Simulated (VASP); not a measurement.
# MgMn2Co2O8 (Imm2) in VASP: further runs

Runs on MgMn2Co2O8. Level: PBE. Tasks: electric field gradients.

All numbers are computed with VASP 6.6.1; they aren't measurements. Logs are shortened: lines on timing, memory, paths and dates and some standing lists are left out, and cuts for length are marked.

## 1. The cell of the first run

The structure is orthorhombic, space group Imm2 (No. 44). Conventional cell: a = 5.789 Å, b = 5.837 Å, c = 8.172 Å, α = 90.00°, β = 90.00°, γ = 90.00°. Within 2.6 Å of Mg (site symmetry mm2) lie 4 O at 1.97 Å. Mn (site symmetry m) has 6 O at 1.90 to 1.97 Å within 2.5 Å. Co (site symmetry m) has 6 O at 1.91 to 1.97 Å within 2.5 Å. O (site symmetry m) has 2 Co at 1.96 Å and 1 Mn at 1.97 Å and 1 Mg at 1.97 Å and 3 O at 2.57 to 2.59 Å within 2.6 Å. Within 2.6 Å of O (site symmetry m) lie 1 Mg at 1.97 Å and 1 Co at 1.97 Å and 2 Mn at 1.97 Å and 3 O at 2.59 to 2.60 Å. Within 2.6 Å of O (site symmetry m) lie 1 Co at 1.92 Å and 2 Mn at 1.93 Å and 3 O at 2.55 to 2.56 Å. Within 2.6 Å of O (site symmetry m) lie 1 Mn at 1.90 Å and 2 Co at 1.91 Å and 3 O at 2.53 to 2.55 Å.

## 2. Electric field gradients, PBE, collinear spin, ferromagnetic start

The input, INCAR:

```
SYSTEM = MgMn2Co2O8
PREC     = Accurate       ! precision mode
ENCUT    = 750            ! plane-wave cutoff, eV
EDIFF    = 1E-8           ! SCF threshold, eV
ISMEAR   = -1             ! smearing method
SIGMA    = 0.02           ! smearing width, eV
LREAL    = .FALSE.        ! projectors in reciprocal space
LASPH    = .TRUE.         ! aspherical terms in the spheres
NELM     = 200            ! most SCF steps
ALGO     = Normal         ! electronic algorithm
ISIF     = 2              ! what is computed and relaxed
LWAVE    = .FALSE.        ! write WAVECAR
LCHARG   = .FALSE.        ! write CHGCAR
ISPIN    = 2              ! spin polarisation
MAGMOM   = 0 3 3 4 4 0 0 0 0 0 0 0 0 ! initial moments
LORBIT   = 11             ! projections on sites
LMAXMIX  = 4              ! l up to which the mixer works
GGA      = PE             ! functional
LEFG     = .TRUE.       
NBANDS   = 77             ! bands
GGA_COMPAT= .FALSE.
```

The input, KPOINTS:

```
Automatic mesh
0
G
  5 5 5
  0 0 0
```

The input, POSCAR:

```
MgMn2Co2O8
1.0
   -2.8946014273      2.9183072264      4.0859217216
    2.8946014273     -2.9183072264      4.0859217216
    2.8946014273      2.9183072264     -4.0859217216
Mg Mn Co O
1 2 2 8
Direct
    0.9104770000      0.9104770000      0.0000000000
    0.7819830000      0.5361190000      0.2458640000
    0.2902550000      0.5361190000      0.7541360000
    0.2907240000      0.0442490000      0.7535250000
    0.2907240000      0.5371990000      0.2464750000
    0.0548010000      0.7753815000      0.2794195000
    0.4959620000      0.7753815000      0.7205805000
    0.0507280000      0.3265480000      0.2758200000
    0.0507280000      0.7749080000      0.7241800000
    0.5252620000      0.3041350000      0.7788730000
    0.5252620000      0.7463890000      0.2211270000
    0.0876520000      0.3041610000      0.7834910000
    0.5206700000      0.3041610000      0.2165090000
```

Potentials or basis: VASP PAW PBE potentials, release 64 (Mg_sv, Mn_sv, Co_sv, O).

Started as:

```sh
> cat potpaw_PBE.64/Mg_sv/POTCAR potpaw_PBE.64/Mn_sv/POTCAR potpaw_PBE.64/Co_sv/POTCAR potpaw_PBE.64/O/POTCAR > POTCAR
> mpirun -np 1 vasp_std > vasp.out
```

OUTCAR:

```text
SYSTEM = MgMn2Co2O8
   PREC = Accurate
   ENCUT = 750
   EDIFF = 1E-8
   ISMEAR = -1
   LREAL = .FALSE.
   LASPH = .TRUE.
   NELM = 200
   ISIF = 2
   ISPIN = 2
   LORBIT = 11
   GGA = PE

 ion  position               nearest neighbor table
   1  0.910  0.910  0.000-   8 1.97   9 1.97   6 1.97   7 1.97
   2  0.782  0.536  0.246-  13 1.90  11 1.93  10 1.93   6 1.97   9 1.97   8 1.97
   3  0.290  0.536  0.754-  12 1.90  10 1.93  11 1.93   7 1.97   8 1.97   9 1.97
   4  0.291  0.044  0.754-  13 1.91  12 1.91  10 1.92   7 1.96   6 1.96   9 1.97
   5  0.291  0.537  0.246-  12 1.91  13 1.91  11 1.92   7 1.96   6 1.96   8 1.97
   6  0.055  0.775  0.279-   4 1.96   5 1.96   2 1.97   1 1.97
   7  0.496  0.775  0.721-   4 1.96   5 1.96   3 1.97   1 1.97
   8  0.051  0.327  0.276-   1 1.97   5 1.97   3 1.97   2 1.97
   9  0.051  0.775  0.724-   1 1.97   4 1.97   2 1.97   3 1.97
  10  0.525  0.304  0.779-   4 1.92   3 1.93   2 1.93
  11  0.525  0.746  0.221-   5 1.92   3 1.93   2 1.93
  12  0.088  0.304  0.783-   3 1.90   4 1.91   5 1.91
  13  0.521  0.304  0.217-   2 1.90   4 1.91   5 1.91

  LATTYP: Found a body centered orthorhombic cell.
 ALAT       =     5.7892028546
 B/A-ratio  =     1.0081896592
 C/A-ratio  =     1.4115662637

  Lattice vectors:

 A1 = (  -2.8946014273,   2.9183072264,   4.0859217216)
 A2 = (   2.8946014273,  -2.9183072264,   4.0859217216)
 A3 = (   2.8946014273,   2.9183072264,  -4.0859217216)

Analysis of symmetry for initial positions (statically):
=====================================================================
 Subroutine PRICEL returns:
 Original cell was already a primitive cell.

 Routine SETGRP: Setting up the symmetry group for a
 body centered orthorhombic supercell.

 Subroutine GETGRP returns: Found  4 space group operations
 (whereof  4 operations were pure point group operations)
 out of a pool of  8 trial point group operations.

The static configuration has the point symmetry C_2v.

Analysis of symmetry for dynamics (positions and initial velocities):
=====================================================================
 Subroutine PRICEL returns:
 Original cell was already a primitive cell.

 Routine SETGRP: Setting up the symmetry group for a
 body centered orthorhombic supercell.

 Subroutine GETGRP returns: Found  4 space group operations
 (whereof  4 operations were pure point group operations)
 out of a pool of  8 trial point group operations.

The dynamic configuration has the point symmetry C_2v.

Analysis of structural, dynamic, and magnetic symmetry:
=====================================================================
 Subroutine PRICEL returns:
 Original cell was already a primitive cell.

 Routine SETGRP: Setting up the symmetry group for a
 body centered orthorhombic supercell.

 Subroutine GETGRP returns: Found  4 space group operations
 (whereof  4 operations were pure point group operations)
 out of a pool of  8 trial point group operations.

The overall configuration has the point symmetry C_2v.

 Subroutine INISYM returns: Found  4 space group operations
 (whereof  4 operations are pure point group operations),
 and found     1 'primitive' translations

----------------------------------------------------------------------------------------

                                     Primitive cell

  volume of cell :     138.0606

  direct lattice vectors                    reciprocal lattice vectors
    -2.894601427  2.918307226  4.085921722     0.000000000  0.171332201  0.122371409
     2.894601427 -2.918307226  4.085921722     0.172735353  0.000000000  0.122371409
     2.894601427  2.918307226 -4.085921722     0.172735353  0.171332201  0.000000000

[... 3818 lines left out ...]
 [bands above 73 left out]

------------------------ aborting loop because EDIFF is reached ----------------------------------------

  FORCE on cell =-STRESS in cart. coord.  units (eV):
  Direction    XX          YY          ZZ          XY          YZ          ZX
  --------------------------------------------------------------------------------------
  -------------------------------------------------------------------------------------
  Total       -2.9793719     -4.4615870     -4.2560386      0.0000000      0.0000000      0.0000000
  in kB      -34.5752620    -51.7761950    -49.3908301      0.0000000      0.0000000      0.0000000
  external PRESSURE =     -45.2474290 kB  Pullay stress =       0.0000000 kB

 VOLUME and BASIS-vectors are now :
 -----------------------------------------------------------------------------
  energy-cutoff  :      750.00
  volume of cell :      138.06
      direct lattice vectors                 reciprocal lattice vectors
    -2.894601427  2.918307226  4.085921722     0.000000000  0.171332201  0.122371409
     2.894601427 -2.918307226  4.085921722     0.172735353  0.000000000  0.122371409
     2.894601427  2.918307226 -4.085921722     0.172735353  0.171332201  0.000000000

 POSITION                                       TOTAL-FORCE (eV/Angst)
 -----------------------------------------------------------------------------------
      0.00000      0.00000      7.44028         0.000000     -0.000000      0.049717
      0.00000      1.43501      4.38108        -0.000000     -0.382188     -0.231486
      2.89460      1.48329      0.29516         0.000000      0.382188     -0.231486
      1.46771      2.91831     -1.71017         0.066089     -0.000000      0.166119
      1.42689     -0.00000      2.37575        -0.066089     -0.000000      0.166119
      2.89460     -1.28744      2.25037         0.000000      0.114593     -0.276194
      2.89460      1.28744      2.25037         0.000000     -0.114593     -0.276194
      1.59678      0.00000      0.41454         0.334071     -0.000000      0.046513
      4.19242     -0.00000      0.41454        -0.334071      0.000000      0.046513
      1.61445      2.91831      0.20644         0.476478      0.000000     -0.105653
      1.28015     -0.00000      4.29236        -0.476478     -0.000000     -0.105653
      2.89460      1.65463     -1.60037        -0.000000      0.202473      0.375842
      0.00000      1.26368      2.48556        -0.000000     -0.202473      0.375842
 -----------------------------------------------------------------------------------
    total drift:                                0.000010      0.000006      0.001007

  FREE ENERGIE OF THE ION-ELECTRON SYSTEM (eV)
  ---------------------------------------------------
  free  energy   TOTEN  =       -94.8641920290 eV

  energy  without entropy=      -94.8641919725  energy(sigma->0) =      -94.86419200

 Electric field gradients (V/A^2)
---------------------------------------------------------------------
 ion       V_xx      V_yy      V_zz      V_xy      V_xz      V_yz
---------------------------------------------------------------------
   1       1.390    -2.662     1.272     0.004     0.003     0.003
   2      15.300    -3.109   -12.190     0.002     0.005   -14.498
   3      15.300    -3.109   -12.191     0.001     0.002    14.504
   4      -0.916    -4.470     5.386    -0.004    13.787    -0.005
   5      -0.915    -4.471     5.386    -0.004   -13.793    -0.005
   6      19.299    -7.169   -12.130     0.001     0.001    20.191
   7      19.300    -7.170   -12.130     0.000     0.000   -20.190
   8     -15.460     9.115     6.345     0.000   -18.366    -0.000
   9     -15.461     9.115     6.346    -0.000    18.366    -0.000
  10     -17.191    11.607     5.584     0.001    23.960     0.001
  11     -17.192    11.608     5.584     0.000   -23.959     0.001
  12      24.805   -13.019   -11.786    -0.000     0.000   -27.555
  13      24.804   -13.018   -11.786     0.000     0.000    27.555
---------------------------------------------------------------------

 Electric field gradients after diagonalization (V/A^2)
 (convention: |V_zz| > |V_xx| > |V_yy|)
----------------------------------------------------------------------
 ion       V_xx      V_yy      V_zz     asymmetry (V_yy - V_xx)/ V_zz
----------------------------------------------------------------------
   1       1.390     1.272    -2.662       0.044
   2      15.300     7.542   -22.842       0.340
   3      15.300     7.548   -22.848       0.339
   4     -11.907    -4.470    16.377       0.454
   5     -11.913    -4.471    16.384       0.454
   6      19.299    10.693   -29.992       0.287
   7      19.300    10.692   -29.991       0.287
   8      16.801     9.115   -25.916       0.297
   9      16.801     9.115   -25.916       0.297
  10      20.725    11.607   -32.332       0.282
  11      20.724    11.608   -32.332       0.282
  12      24.805    15.160   -39.965       0.241
  13      24.804    15.160   -39.964       0.241
----------------------------------------------------------------------

           NMR quadrupolar parameters

 Cq : quadrupolar parameter    Cq=e*Q*V_zz/h
 eta: asymmetry parameters     (V_yy - V_xx)/ V_zz
 Q  : nuclear electric quadrupole moment in mb (millibarn)
----------------------------------------------------------------------
 ion       Cq(MHz)       eta       Q (mb)
----------------------------------------------------------------------
   1      -0.006       0.044       1.000
   2      -0.055       0.340       1.000
   3      -0.055       0.339       1.000
   4       0.040       0.454       1.000
   5       0.040       0.454       1.000
   6      -0.073       0.287       1.000
   7      -0.073       0.287       1.000
   8      -0.063       0.297       1.000
   9      -0.063       0.297       1.000
  10      -0.078       0.282       1.000
  11      -0.078       0.282       1.000
  12      -0.097       0.241       1.000
  13      -0.097       0.241       1.000
----------------------------------------------------------------------

 total charge

# of ion       s       p       d       tot
------------------------------------------
    1        2.076   6.008   0.037   8.121
    2        2.194   6.094   4.444  12.732
    3        2.194   6.094   4.444  12.732
    4        2.193   6.128   6.645  14.966
    5        2.193   6.128   6.645  14.966
    6        1.554   3.476   0.000   5.030
    7        1.554   3.476   0.000   5.030
    8        1.555   3.484   0.000   5.039
    9        1.555   3.484   0.000   5.039
   10        1.576   3.384   0.000   4.960
   11        1.576   3.384   0.000   4.960
   12        1.575   3.380   0.000   4.955
   13        1.575   3.380   0.000   4.955
--------------------------------------------------
tot         23.369  57.901  22.215 103.485

 magnetization (x)

# of ion       s       p       d       tot
------------------------------------------
    1        0.002   0.001   0.001   0.004
    2        0.017   0.013   2.680   2.710
    3        0.017   0.013   2.680   2.710
    4        0.007   0.003   0.070   0.080
    5        0.007   0.003   0.070   0.080
    6        0.001   0.008   0.000   0.009
    7        0.001   0.008   0.000   0.009
    8        0.001   0.007   0.000   0.008
    9        0.001   0.007   0.000   0.008
   10        0.002  -0.003   0.000  -0.001
   11        0.002  -0.003   0.000  -0.001
   12        0.001   0.002   0.000   0.003
   13        0.001   0.002   0.000   0.003
--------------------------------------------------
tot          0.060   0.064   5.499   5.623
```

Wall time 49 min (1 thread of Intel Xeon Platinum 8488C (Sapphire Rapids), shared host); peak memory 0.97 GiB.

Results:

| Property | Result |
| --- | --- |
| Free energy | -94.8642 eV |
| Pressure | -4.5 GPa |
| Largest force | 0.488 eV/Å |
| Band gap on the k mesh | 0.51 eV (least direct gap 0.58 eV) |
| Net moment | 6.00 μB per cell |
| Site moments | Mg +0.00; Mn +2.71; Co +0.08; O +0.01, -0.00, +0.00 (equal values listed once) μB |
| Largest electric field gradient by atom | Mg -2.7; Mn -22.8; Co +16.4; O -30.0, -25.9, -32.3, -40.0 (equal values listed once) V/Å² |
| Valence electrons inside the program's atomic spheres | Mg 8.12; Mn 12.73; Co 14.97; O 5.03, 5.04, 4.96 (equal values listed once) |

Forces in eV/Å, atoms in the order of the input:
```
Mg   0.000  0.000  0.050
Mn   0.000 -0.382 -0.231
Mn   0.000  0.382 -0.231
Co   0.066  0.000  0.166
Co  -0.066  0.000  0.166
O    0.000  0.115 -0.276
O    0.000 -0.115 -0.276
O    0.334  0.000  0.047
O   -0.334  0.000  0.047
O    0.476  0.000 -0.106
O   -0.476  0.000 -0.106
O    0.000  0.202  0.376
O    0.000 -0.202  0.376
```

Stress tensor (GPa, compression positive):
```
-3.46  0.00  0.00
 0.00 -5.18  0.00
 0.00  0.00 -4.94
```

Levels at points of the mesh, in eV from the valence-band top:
Spin up:
| k point | band 60 | band 61 | band 62 | band 63 | band 64 | band 65 | band 66 | band 67 | band 68 | band 69 |
| --- | --- | --- | --- | --- | --- | --- | --- | --- | --- | --- |
| (0.00, 0.00, 0.00) | -0.96 | -0.73 | -0.56 | -0.52 | -0.43 | 1.46 | 1.61 | 1.64 | 1.89 | 1.99 |
Spin down:
```tsv
k point	band 55	band 56	band 57	band 58	band 59	band 60	band 61	band 62
(0.00, 0.00, 0.00)	-0.81	-0.59	-0.43	-0.34	0.55	0.61	0.71	0.98
```

Electric field gradients, principal values (V/Å²):
```
atom   least   middle  greatest (by size)
1 Mg   1.272    1.390              -2.662
2 Mn   7.542   15.300             -22.842
3 Mn   7.548   15.300             -22.848
4 Co  -4.470  -11.907              16.377
5 Co  -4.471  -11.913              16.384
 6 O  10.693   19.299             -29.992
 7 O  10.692   19.300             -29.991
 8 O   9.115   16.801             -25.916
 9 O   9.115   16.801             -25.916
10 O  11.607   20.725             -32.332
11 O  11.608   20.724             -32.332
12 O  15.160   24.805             -39.965
13 O  15.160   24.804             -39.964
```

Caveat: the cell stands under tension; semilocal functionals underestimate gaps, and a narrow one can read as zero; without QUAD_EFG the Cq values of the log hold for a quadrupole moment of 1 mb, not for the nuclei; the run started ferromagnetic, and an antiferromagnetic order may lie lower in energy. A k mesh can miss the band edges.

[end of part 1 of 2]
